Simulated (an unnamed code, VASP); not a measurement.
## One calculation of MgO, two programs

```
Mg O
1.0
     0.00000    2.10217    2.10217
     2.10217    0.00000    2.10217
     2.10217    2.10217    0.00000
Mg O
1 1
Cartesian
  0.0000 0.0000 0.0000
  2.1022 2.1022 2.1022
```

Alike in both runs: task single point; functional LDA; k mesh 10 × 10 × 10; no spin polarisation.

|  | VASP | unnamed code |
| --- | --- | --- |
| version | VASP 6.6.1 | unnamed code |
| potentials or method | VASP PAW LDA potentials, release 64 (Mg_sv, O) | plane waves, PAW |
| plane-wave cutoff (eV) | 600 | 420 |
| occupations | gaussian, width 0.01 eV | fixed |
| valence electrons in the cell | 16 | 16 |

VASP gave:

| Item | Value |
| --- | --- |
| gap on the k mesh at the Fermi level (eV) | 4.73 |

Problem. Estimate the unnamed code's values.

Solution. gap on the k mesh at the Fermi level (eV): 4.71.

LDA's correlation is that of Perdew and Zunger in VASP and of Perdew and Wang (1992) in the unnamed code.

Noted on VASP's run: the cutoff is short for stress, so the pressure is rough.

Refining the calculation:

A setting needs another look in the VASP run above. ENCUT = 600 eV leaves little margin over the default cutoff (ENMAX) of the Mg_sv potential. An incomplete basis shows most in the stress, where it acts as a false pressure (Pulay stress), and so also in a relaxed cell. The usual choice for stresses is about 1.3 times the largest ENMAX.

The run was repeated with this line in the INCAR, and nothing else changed:

```
ENCUT = 650
```

|  | first run | second run |
| --- | --- | --- |
| pressure (GPa) | -4.94 | -5.32 |
| gap on the k mesh (eV) | 4.73 | 4.73 |

With the change the pressure falls by 0.38 GPa. As far as this setting goes, the second run's values are the better ones. The other settings and the input cell are as before, and weren't tested.

Both runs used VASP 6.6.1, the later one in a build with local bug fixes that don't change this comparison.

The programs were launched with these commands:

- VASP: `mpirun -np 1 vasp_std > vasp.out`
- unnamed code: `dft run input.yaml --threads 4 --pin off --max-ram 7372MiB --backend cpu --events-out ev --progress --plain --runs-dir out`
